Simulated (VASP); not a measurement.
# GW on SnSe2

Wanted: how far GW moves the Kohn-Sham levels of SnSe2. The cell is of the CdI2 type, one of the forms listed for this formula. The start is a cell from a database of measured crystal structures.

Calculated with VASP 6.6.1; LDA; plane waves and PAW (Sn_d, Se), in the first sound run; inputs show where later runs differ.

Report form: the programs' logs are mostly left out.

### 1. The structure

Symmetry: P-3m1, No. 164, trigonal system. Conventional cell: a = 3.811 Å, b = 3.811 Å, c = 6.136 Å, α = 90.00°, β = 90.00°, γ = 120.00°. Sn has 6 Se at 2.68 Å nearest. Se has 3 Sn at 2.68 Å nearest. Farther neighbours and most contacts between anions are not listed.

Structure file:

```xyz
3
Lattice="3.8110 0.0000 0.0000 -1.9055 3.3004 0.0000 0.0000 0.0000 6.1360" Properties=species:S:1:pos:R:3 pbc="T T T"
Sn    0.0000    0.0000    0.0000
Se    1.9055    1.1001    4.6081
Se    0.0000    2.2003    1.5279
```

### 2. Relaxation

The atoms are relaxed first inside the given cell, which is kept (ISIF = 2), since band edges depend on the positions.

The input, INCAR:

```
SYSTEM = SnSe2
PREC = Accurate
ENCUT = 400
EDIFF = 1E-06
NELM = 100
ISMEAR = 0
SIGMA = 0.05
LREAL = .FALSE.
ALGO = Normal
GGA = CA
NBANDS = 19
LWAVE = .FALSE.
LCHARG = .FALSE.
KPAR = 4
IBRION = 2
NSW = 60
ISIF = 2
EDIFFG = -0.01
```

The input, POSCAR:

```
SnSe2
1.0
    3.8110000000      0.0000000000      0.0000000000
   -1.9055000000      3.3004228138      0.0000000000
    0.0000000000      0.0000000000      6.1360000000
Sn Se
1 2
Direct
    0.0000000000      0.0000000000      0.0000000000
    0.6666666667      0.3333333333      0.7510000000
    0.3333333333      0.6666666667      0.2490000000
```

The input, KPOINTS:

```
Automatic mesh
0
Gamma
6 6 4
0 0 0
```

PAW data sets: Sn_d and Se (PBE family, release 64).

On the command line:

```bash
> mpirun -np 4 vasp_std
```

Run time: 10 s. Hardware: 4 MPI ranks of AMD EPYC 7R43, shared host; peak memory 0.54 GiB.

The PAW data sets were made with PBE, though LDA sets exist; this is a small mismatch. The run keeps the 12 symmetry operations of its start, so it cannot find a distortion of lower symmetry.

Step by step:

| step | energy less that of the first step (eV) | largest force (eV/Å) |
| --- | --- | --- |
| 1 | 0.0000 | 0.5210 |
| 2 | -0.0198 | 0.2689 |
| 3 | -0.0273 | 0.0095 |

The atoms that moved most (Å):

| atom | dx | dy | dz | length |
| --- | --- | --- | --- | --- |
| Se2 | 0.000 | 0.000 | -0.052 | 0.052 |
| Se3 | 0.000 | 0.000 | 0.052 | 0.052 |

Final coordinates:

```xyz
3
Lattice="3.8110 0.0000 0.0000 -1.9055 3.3004 0.0000 0.0000 0.0000 6.1360" Properties=species:S:1:pos:R:3 pbc="T T T"
Sn    0.0000    0.0000    0.0000
Se    1.9055    1.1001    4.5562
Se    0.0000    2.2003    1.5798
```

Numbers from this step:

| Item | Value |
| --- | --- |
| free energy (TOTEN) | -13.83 eV |
| Fermi energy | 4.192 eV |
| pressure | -0.8102 GPa |

At LDA, with these data sets, the largest force is down to 0.0095 eV/Å.

### 3. Ground state

This step: LDA; plane waves and PAW (Sn_d_GW, Se_GW) (VASP 6.6.1).

The orbitals come from a self-consistent LDA run with a tight EDIFF and a narrow smearing. KPOINTS_OPT adds the bands along a path, which shows whether the mesh holds the band edges.

The input, INCAR:

```
SYSTEM = SnSe2
PREC = Accurate
ENCUT = 300
EDIFF = 1E-08
NELM = 100
ISMEAR = 0
SIGMA = 0.01
LREAL = .FALSE.
ALGO = Normal
GGA = CA
NBANDS = 19
LORBIT = 11
LWAVE = .TRUE.
LCHARG = .FALSE.
KPAR = 4
```

The input, POSCAR:

```
SnSe2
1.0
    3.8110000000      0.0000000000      0.0000000000
   -1.9055000000      3.3004228138      0.0000000000
    0.0000000000      0.0000000000      6.1360000000
Sn Se
1 2
Direct
    0.0000000000      0.0000000000      0.0000000000
    0.6666666667      0.3333333333      0.7425351585
    0.3333333333      0.6666666667      0.2574648415
```

KPOINTS is that of step 2.

The input, KPOINTS_OPT:

```
Line mode
12
Line-mode
Reciprocal
  0.00000000   0.00000000   0.00000000 GAMMA
  0.50000000   0.00000000   0.00000000 M

  0.50000000   0.00000000   0.00000000 M
  0.33333333   0.33333333   0.00000000 K

  0.33333333   0.33333333   0.00000000 K
  0.00000000   0.00000000   0.00000000 GAMMA

  0.00000000   0.00000000   0.00000000 GAMMA
  0.00000000   0.00000000   0.50000000 A

  0.00000000   0.00000000   0.50000000 A
  0.50000000   0.00000000   0.50000000 L

  0.50000000   0.00000000   0.50000000 L
  0.33333333   0.33333333   0.50000000 H

  0.33333333   0.33333333   0.50000000 H
  0.00000000   0.00000000   0.50000000 A

  0.50000000   0.00000000   0.50000000 L
  0.50000000   0.00000000   0.00000000 M

  0.33333333   0.33333333   0.00000000 K
  0.33333333   0.33333333   0.50000000 H
```

Potentials, in the order of the species: Sn_d_GW and Se_GW (LDA family, release 64).

On the command line:

```bash
> mpirun -np 4 vasp_std
```

It took 16 s on 4 MPI ranks; peak memory 0.51 GiB; 63 s of CPU time.

Numbers from this step:

```
free energy (TOTEN)               : -13.76 eV
Fermi energy                      : 3.329 eV
pressure                          : -1.331 GPa
least gap on mesh and path        : 0.4742 eV
least direct gap on mesh and path : 0.8940 eV
```

The highest empty bands on the path are converged less tightly, to about 0.1 eV. The electronic bands at the labelled points (eV, zero at the valence-band top; v1 is the highest filled band, c1 the lowest empty one):

| point | v4 | v3 | v2 | v1 | c1 | c2 | c3 | c4 |
| --- | --- | --- | --- | --- | --- | --- | --- | --- |
| Γ | -0.63 | -0.37 | -0.37 | -0.13 | 0.76 | 2.88 | 4.51 | 4.51 |
| 0.55 of the way | -2.62 | -2.02 | -0.40 | -0.14 | 1.68 | 3.71 | 5.14 | 5.51 |
| M | -3.10 | -2.59 | -1.48 | -0.30 | 1.07 | 3.51 | 5.08 | 5.11 |
| 0.45 of the way | -3.16 | -3.01 | -1.47 | -1.24 | 1.25 | 4.80 | 5.03 | 6.02 |
| K | -3.65 | -3.34 | -1.76 | -1.76 | 0.96 | 6.21 | 6.21 | 6.94 |
| 0.45 of the way | -3.57 | -1.60 | -1.48 | -0.34 | 1.82 | 4.97 | 4.98 | 5.53 |
| Γ | -0.63 | -0.37 | -0.37 | -0.13 | 0.76 | 2.88 | 4.51 | 4.51 |
| 0.45 of the way | -0.69 | -0.69 | -0.27 | -0.27 | 1.67 | 2.87 | 4.38 | 4.38 |
| A | -0.75 | -0.75 | -0.17 | -0.17 | 2.38 | 2.77 | 4.21 | 4.21 |
| 0.45 of the way | -1.88 | -1.61 | -1.51 | -0.43 | 1.59 | 4.30 | 5.31 | 5.57 |
| L | -2.37 | -2.07 | -0.97 | -0.78 | 0.58 | 3.90 | 4.51 | 5.68 |
| 0.45 of the way | -3.42 | -2.73 | -0.68 | -0.53 | 1.36 | 4.15 | 5.06 | 5.27 |
| H | -4.25 | -3.79 | -0.42 | -0.42 | 2.23 | 4.25 | 4.25 | 5.77 |
| 0.55 of the way | -2.54 | -1.93 | -1.07 | -0.82 | 2.02 | 4.26 | 5.55 | 5.62 |
| A | -0.75 | -0.75 | -0.17 | -0.17 | 2.38 | 2.77 | 4.21 | 4.21 |
| jump to L | -2.37 | -2.07 | -0.97 | -0.78 | 0.58 | 3.90 | 4.51 | 5.68 |
| 0.45 of the way | -2.62 | -2.48 | -0.91 | -0.57 | 0.53 | 3.82 | 5.20 | 5.59 |
| M | -3.10 | -2.59 | -1.48 | -0.30 | 1.07 | 3.51 | 5.08 | 5.11 |
| jump to K | -3.65 | -3.34 | -1.76 | -1.76 | 0.96 | 6.21 | 6.21 | 6.95 |
| 0.45 of the way | -3.96 | -3.55 | -1.18 | -1.18 | 1.45 | 5.30 | 5.30 | 6.48 |
| H | -4.25 | -3.79 | -0.42 | -0.42 | 2.23 | 4.25 | 4.25 | 5.77 |

Of the projections kept (Sn, Se), the largest for each band there; the rest of the weight can lie on other orbitals:

| point | v4 | v3 | v2 | v1 | c1 | c2 | c3 | c4 |
| --- | --- | --- | --- | --- | --- | --- | --- | --- |
| Γ | Se 0.77 | Se 0.91 | Se 0.91 | Se 0.85 | Se 0.54 | Sn 0.57 | Sn 0.72 | Sn 0.72 |
| M | Se 0.76 | Se 0.68 | Se 0.83 | Se 0.92 | Se 0.57 | Sn 0.58 | Sn 0.61 | Se 0.65 |
| K | Se 0.68 | Se 0.64 | Se 0.91 | Se 0.91 | Se 0.54 | Se 0.59 | Se 0.60 | Sn 0.51 |
| Γ | Se 0.77 | Se 0.91 | Se 0.91 | Se 0.85 | Se 0.54 | Sn 0.57 | Sn 0.72 | Sn 0.72 |
| A | Se 0.79 | Se 0.79 | Se 0.91 | Se 0.91 | Se 0.57 | Sn 0.64 | Sn 0.75 | Sn 0.75 |
| L | Se 0.66 | Se 0.72 | Se 0.87 | Se 0.92 | Se 0.56 | Se 0.64 | Sn 0.64 | Sn 0.52 |

The cell has a gap of 0.474 eV on mesh and path. Spin-orbit coupling is left out, which can shift or reorder these edges.

### 4. Empty bands

The next step needs empty bands that the ground-state run didn't converge, so the Hamiltonian is diagonalised exactly for NBANDS bands, in a single step. LOPTICS writes the k-derivatives of the orbitals (WAVEDER), which give the long-wavelength limit of the screening.

The input, INCAR:

```
SYSTEM = SnSe2
PREC = Accurate
ENCUT = 300
ISMEAR = 0
SIGMA = 0.01
LREAL = .FALSE.
GGA = CA
NBANDS = 128
ALGO = Exact
NELM = 1
LWAVE = .TRUE.
LCHARG = .FALSE.
LOPTICS = .TRUE.
NEDOS = 1000
CSHIFT = 0.1
```

POSCAR is that of step 3.

KPOINTS is that of step 3.

On the command line:

```bash
> mpirun -np 4 vasp_std
```

Run time: 17 s. Hardware: 4 MPI ranks; peak memory 0.91 GiB.

The gap is read at the computed k points alone, so it is an upper bound if they miss the band edges.

Numbers from this step:

* gap on the k-mesh: 0.6662 eV
* least direct gap on the k-mesh: 0.8941 eV

WAVECAR now holds 128 bands for 26 electrons. Its independent-particle dielectric tensor has xx, yy, zz = 16.9, 16.9, 16.3 on this mesh, which isn't tested for convergence in mesh or bands and lacks local fields.

### 5. G0W0, ENCUTGW 80, bands in the sums 128

This step: G0W0 on LDA; plane waves and PAW (Sn_d_GW, Se_GW) (VASP 6.6.1).

One pass of GW corrects the levels to first order, with G and W from the starting orbitals.

The input, INCAR:

```
SYSTEM = SnSe2
PREC = Accurate
ENCUT = 300
ISMEAR = 0
SIGMA = 0.01
LREAL = .FALSE.
GGA = CA
NBANDS = 128
ALGO = EVGW0
NELMGW = 1
ENCUTGW = 80
NOMEGA = 48
PRECFOCK = Fast
NBANDSGW = 24
LWAVE = .FALSE.
LCHARG = .FALSE.
```

POSCAR is that of step 4.

KPOINTS is that of step 4.

On the command line:

```bash
> mpirun -np 4 vasp_std
```

It took 12 min on 4 MPI ranks; peak memory 1.1 GiB.

Numbers from this step:

- quasiparticle gap on the mesh: 1.175 eV
- smallest direct quasiparticle gap on the mesh: 1.582 eV
- gap of the starting orbitals on the mesh: 0.6662 eV

GW takes the gap from 0.666 to 1.175 eV. The mesh misses a band edge: at the starting level the path gave a gap 0.19 eV smaller. Spin-orbit coupling is left out. The value holds for 128 bands, ENCUTGW = 80 eV and this mesh, and isn't shown to be converged in them. VASP warns that the automatic setting of its frequency mesh failed and advises more k points, so the value is in doubt.

### 6. Empty bands

This step: LDA; plane waves and PAW (Sn_d_GW, Se_GW) (VASP 6.6.1).

The empty bands are made again, for the run that follows.

The input, INCAR:

```
SYSTEM = SnSe2
PREC = Accurate
ENCUT = 300
ISMEAR = 0
SIGMA = 0.01
LREAL = .FALSE.
GGA = CA
NBANDS = 232
ALGO = Exact
NELM = 1
LWAVE = .TRUE.
LCHARG = .FALSE.
LOPTICS = .TRUE.
NEDOS = 1000
CSHIFT = 0.1
```

POSCAR is that of step 5.

KPOINTS is that of step 5.

On the command line:

```bash
> mpirun -np 4 vasp_std
```

Run time: 21 s. Hardware: 4 MPI ranks; peak memory 0.94 GiB; 81 s of CPU time.

WAVECAR now holds 232 bands for 26 electrons.

### 7. G0W0, ENCUTGW 120, bands in the sums 232

This step: G0W0 on LDA; plane waves and PAW (Sn_d_GW, Se_GW) (VASP 6.6.1).

ENCUTGW rises to 120 eV and the bands with it, to about the number of plane waves under that cutoff.

The input, INCAR:

```
SYSTEM = SnSe2
PREC = Accurate
ENCUT = 300
ISMEAR = 0
SIGMA = 0.01
LREAL = .FALSE.
GGA = CA
NBANDS = 232
ALGO = EVGW0
NELMGW = 1
ENCUTGW = 120
NOMEGA = 48
PRECFOCK = Fast
NBANDSGW = 24
LWAVE = .FALSE.
LCHARG = .FALSE.
```

POSCAR is that of step 6.

KPOINTS is that of step 6.

On the command line:

```bash
> mpirun -np 4 vasp_std
```

Elapsed: 24 min, on 4 MPI ranks; peak memory 1.6 GiB; 1.6 h of CPU time.

The gap is now 1.195 eV, +19 meV against the GW run before. The mesh misses a band edge: at the starting level the path gave a gap 0.19 eV smaller. Spin-orbit coupling is left out. VASP warns that the automatic setting of its frequency mesh failed and advises more k points, so the value is in doubt.

### 8. Empty bands

This step: LDA; plane waves and PAW (Sn_d_GW, Se_GW) (VASP 6.6.1).

The input, INCAR:

```
SYSTEM = SnSe2
PREC = Accurate
ENCUT = 300
ISMEAR = 0
SIGMA = 0.01
LREAL = .FALSE.
GGA = CA
NBANDS = 356
ALGO = Exact
NELM = 1
LWAVE = .TRUE.
LCHARG = .FALSE.
LOPTICS = .TRUE.
NEDOS = 1000
CSHIFT = 0.1
```

POSCAR is that of step 7.

KPOINTS is that of step 7.

On the command line:

```bash
> mpirun -np 4 vasp_std
```

Wall time 21 s (4 MPI ranks); peak memory 0.98 GiB.

WAVECAR now holds 356 bands for 26 electrons.

### 9. G0W0, ENCUTGW 160, bands in the sums 356

This step: G0W0 on LDA; plane waves and PAW (Sn_d_GW, Se_GW) (VASP 6.6.1).

ENCUTGW rises to 160 eV and the bands with it, to about the number of plane waves under that cutoff.

The input, INCAR:

```
SYSTEM = SnSe2
PREC = Accurate
ENCUT = 300
ISMEAR = 0
SIGMA = 0.01
LREAL = .FALSE.
GGA = CA
NBANDS = 356
ALGO = EVGW0
NELMGW = 1
ENCUTGW = 160
NOMEGA = 48
PRECFOCK = Fast
NBANDSGW = 24
LWAVE = .FALSE.
LCHARG = .FALSE.
```

POSCAR is that of step 8.

KPOINTS is that of step 8.

On the command line:

```bash
> mpirun -np 4 vasp_std
```

Run time: 42 min. Hardware: 4 MPI ranks; peak memory 2.5 GiB; 2.8 h of CPU time.

The gap is now 1.215 eV, +21 meV against the GW run before. The mesh misses a band edge: at the starting level the path gave a gap 0.19 eV smaller. Spin-orbit coupling is left out. VASP warns that the automatic setting of its frequency mesh failed and advises more k points, so the value is in doubt.

### 10. Empty bands

This step: LDA; plane waves and PAW (Sn_d_GW, Se_GW) (VASP 6.6.1).

The input, INCAR:

```
SYSTEM = SnSe2
PREC = Accurate
ENCUT = 300
ISMEAR = 0
SIGMA = 0.01
LREAL = .FALSE.
GGA = CA
NBANDS = 496
ALGO = Exact
NELM = 1
LWAVE = .TRUE.
LCHARG = .FALSE.
LOPTICS = .TRUE.
NEDOS = 1000
CSHIFT = 0.1
```

POSCAR is that of step 9.

KPOINTS is that of step 9.

On the command line:

```bash
> mpirun -np 4 vasp_std
```

Elapsed: 24 s, on 4 MPI ranks; peak memory 1.1 GiB; 90 s of CPU time.

WAVECAR now holds 496 bands for 26 electrons.

### 11. G0W0, ENCUTGW 200, bands in the sums 496

This step: G0W0 on LDA; plane waves and PAW (Sn_d_GW, Se_GW) (VASP 6.6.1).

ENCUTGW rises to 200 eV and the bands with it, to about the number of plane waves under that cutoff.

The input, INCAR:

```
SYSTEM = SnSe2
PREC = Accurate
ENCUT = 300
ISMEAR = 0
SIGMA = 0.01
LREAL = .FALSE.
GGA = CA
NBANDS = 496
ALGO = EVGW0
NELMGW = 1
ENCUTGW = 200
NOMEGA = 48
PRECFOCK = Fast
NBANDSGW = 24
LWAVE = .FALSE.
LCHARG = .FALSE.
```

POSCAR is that of step 10.

KPOINTS is that of step 10.

On the command line:

```bash
> mpirun -np 4 vasp_std
```

Wall time 73 min (4 MPI ranks); peak memory 3.5 GiB; 4.8 h of CPU time.

The gap is now 1.223 eV, +8 meV against the GW run before. The mesh misses a band edge: at the starting level the path gave a gap 0.19 eV smaller. Spin-orbit coupling is left out. VASP warns that the automatic setting of its frequency mesh failed and advises more k points, so the value is in doubt.

### 12. G0W0, one more run, ENCUTGW 150, bands in the sums 496

This run repeats the step with a slip in the input.

Changes to INCAR since step 11:

```diff
@@ -10,3 +10,3 @@
 NELMGW = 1
-ENCUTGW = 200
+ENCUTGW = 150
 NOMEGA = 48
```

POSCAR is that of step 11.

KPOINTS is that of step 11.

On the command line:

```bash
> mpirun -np 4 vasp_std
```

Run time: 16 min. Hardware: 4 MPI ranks.

The run was cut off at its time limit.

The fault in the input: no derivatives of the orbitals. 

### 13. Summary

This step: GW series: G0W0 on LDA; plane waves and PAW (VASP 6.6.1).

Derived from the runs above.

Numbers from this step:

| Item | Value |
| --- | --- |
| gap extrapolated to a complete basis | 1.249 eV |
| direct gap extrapolated to a complete basis | 1.630 eV |

Cost is wall time times ranks on a shared host, with the step that makes the empty bands. GW runs:

| level | bands | ENCUTGW (eV) | NOMEGA | k mesh | starting gap (eV) | quasiparticle gap (eV) | direct gap (eV) | cost (core minutes) |
| --- | --- | --- | --- | --- | --- | --- | --- | --- |
| G0W0 | 128 | 80 | 48 | 6x6x4 | 0.6662 | 1.175 | 1.582 | 50.51 |
| G0W0 | 232 | 120 | 48 | 6x6x4 | 0.6662 | 1.195 | 1.598 | 96.41 |
| G0W0 | 356 | 160 | 48 | 6x6x4 | 0.6662 | 1.215 | 1.612 | 168.1 |
| G0W0 | 496 | 200 | 48 | 6x6x4 | 0.6662 | 1.223 | 1.614 | 292.6 |

### 14. What came out

```yaml
g0w0_on_lda_496_bands_encutgw_200_ev_nomega_48_mesh_6x6x4: 0.666 → 1.223 eV
g0w0_on_lda_128_bands_encutgw_80_ev_nomega_48_mesh_6x6x4: 0.666 → 1.175 eV
gap_at_a_complete_basis_linear_in_encutgw_minus_3_over_2: 1.25 eV
```

**Reading.** G0W0 gives a quasiparticle gap of 1.223 eV on the mesh, 0.56 eV over the LDA gap on the same mesh. On mesh and path the starting valence top lies at (0.091, 0.091, 0) and the conduction bottom at (0.5, 0, 0.318), so the starting gap is indirect. The GW mesh misses an edge: at the starting level the gap along the path is 0.19 eV smaller, and with that offset the quasiparticle gap would be about 1.03 eV. The steps of the series move the gap by +19, +21, +8 meV; the last costs 1.7 times the one before. The last step lies within a tolerance of 30 meV, picked for this account, and the last two together move the gap by +28 meV. Extrapolated from the last three points to a complete basis, the gap is 1.25 eV, +26 meV from the dearest run. The extrapolation removes the error of the response basis alone, at this mesh, ENCUT and data set. In Sn_d_GW the d shell is in the valence without all the semicore s and p states of the same shell; those stay frozen in the core, and how far that moves the GW gap wasn't tested here. Spin-orbit coupling is left out; with Sn and Se in the cell it can split or shift band edges, by an amount that depends on which atoms form them and isn't tested here. VASP warned that the automatic setting of its frequency mesh failed, and advised more k points, in all GW runs. Those values are in doubt. Not tabulated here, as repeats of values shown or as unfit to read for their mesh, reference level or band range: gaps (empty bands, relaxation); eps2 curves (empty bands); eps1 curves and static values (empty bands). The run with no derivatives of the orbitals reached its time limit and gave no result.

### Following up the warning on the frequency grid

The log of the run of step 9 flags a fault:

```text
 -----------------------------------------------------------------------------
|                                                                             |
|           W    W    AA    RRRRR   N    N  II  N    N   GGGG   !!!           |
|           W    W   A  A   R    R  NN   N  II  NN   N  G    G  !!!           |
|           W    W  A    A  R    R  N N  N  II  N N  N  G       !!!           |
|           W WW W  AAAAAA  RRRRR   N  N N  II  N  N N  G  GGG   !            |
|           WW  WW  A    A  R   R   N   NN  II  N   NN  G    G                |
|           W    W  A    A  R    R  N    N  II  N    N   GGGG   !!!           |
|                                                                             |
|     Automatic setting of frequency mesh for GW failed. Frequency mesh       |
|     properly not suitable for determining QP energies. Consider             |
|     increasing number of kpoints.                                           |
|                                                                             |
 -----------------------------------------------------------------------------
```

With NOMEGA = 48 and the range left to VASP, the grid reaches 189 eV, and near 10 eV its points lie 0.57 eV apart. Its first step, 0.32 eV, is too large beside a starting gap of 0.67 eV. The warning suggests more k points, but the grid itself can be refined on the same mesh. Unless CSHIFT is set, fewer frequencies also mean a wider broadening of the response, and a wide broadening shifts the quasiparticle levels.

The rerun takes more frequencies, sets the end of the grid's dense part (OMEGAMAX), and fixes CSHIFT so that grid and broadening can be tested one at a time. After a fresh ground state and empty bands, the GW step runs with these changes:

```diff
-NOMEGA = 48
+NOMEGA = 384
+MAXMEM = 1400
+OMEGAMAX = 30
+CSHIFT = 0.2
```

MAXMEM only caps each rank's memory. All runs of the test:

| run | NOMEGA | OMEGAMAX (eV) | CSHIFT (eV) | spacing near 10 eV (eV) | grid warning | gap (eV) | wall time |
| --- | --- | --- | --- | --- | --- | --- | --- |
| first run | 48 | default | default | 0.57 | yes | 1.215 | 42 min |
| the same again | 48 | default | default | 0.57 | yes | 1.215 | 38 min |
| test | 192 | 30 | 0.4 | 0.27 | no | 1.228 | 40 min |
| test | 192 | 30 | 0.2 | 0.27 | no | 1.206 | 36 min |
| rerun | 384 | 30 | 0.2 | 0.15 | no | 1.206 | 38 min |

Doubling the grid from 192 to 384 points moves the gap by under 1 meV, and the warning is gone. Halving the broadening from 0.4 to 0.2 eV moves it by 22 meV. The rerun is thus converged in the frequency integration to about 0.02 eV. The first run was on 4 MPI ranks of AMD EPYC 7R43 (Zen 3), shared host. The new runs used another build of VASP 6.6.1, on 4 MPI ranks of AMD EPYC (Zen 3) in a virtual machine, shared host.

Each of these GW runs was repeated in this way:

| run | first gap (eV) | rerun (eV) | change (eV) | direct gap (eV) | NOMEGA | last doubling (eV) | wall time, on various hosts |
| --- | --- | --- | --- | --- | --- | --- | --- |
| G0W0 on LDA, 128 bands, ENCUTGW 80 eV (step 5) | 1.175 | 1.171 | -0.004 | 1.582 → 1.574 | 48 → 384 | +0.007 | 12 min (4 ranks) → 6.5 min (16 ranks) |
| G0W0 on LDA, 232 bands, ENCUTGW 120 eV (step 7) | 1.195 | 1.190 | -0.005 | 1.598 → 1.588 | 48 → 384 | +0.001 | 24 min (4 ranks) → 7.4 min (16 ranks) |
| G0W0 on LDA, 356 bands, ENCUTGW 160 eV (step 9) | 1.215 | 1.206 | -0.009 | 1.612 → 1.599 | 48 → 384 | 0.000 | 42 min (4 ranks) → 38 min (4 ranks) |
| G0W0 on LDA, 496 bands, ENCUTGW 200 eV (step 11) | 1.223 | 1.219 | -0.004 | 1.614 → 1.605 | 48 → 384 | -0.001 | 73 min (4 ranks) → 30 min (31 ranks) |

The largest change is 0.009 eV, so the coarse grid happened to matter little for the gaps themselves, which only the reruns could show. Differences between these gaps change by up to 0.005 eV. Convergence in the bands, the response cutoff and the k mesh is a separate matter, which this test doesn't settle.

[Lines on the potential files, build, host, timing and source positions are cut from VASP's logs without a mark.]

[Logs are printed without paths, hosts, clocks, repeated set-up lines and the standing remarks that a program may print on its own settings, such as how far it seeks lower states.]

[Hosts, paths, dates, database ids (printed as entryN), source tags and the programs' standing remarks are cut or masked in the printed files.]

[Pressures printed for these runs are not shown converged in the cutoff: they can be off by several GPa and have the wrong sign.]

[In band tables of VASP the shares of atoms and orbitals are scaled to a sum of 1 inside the atoms' spheres.]
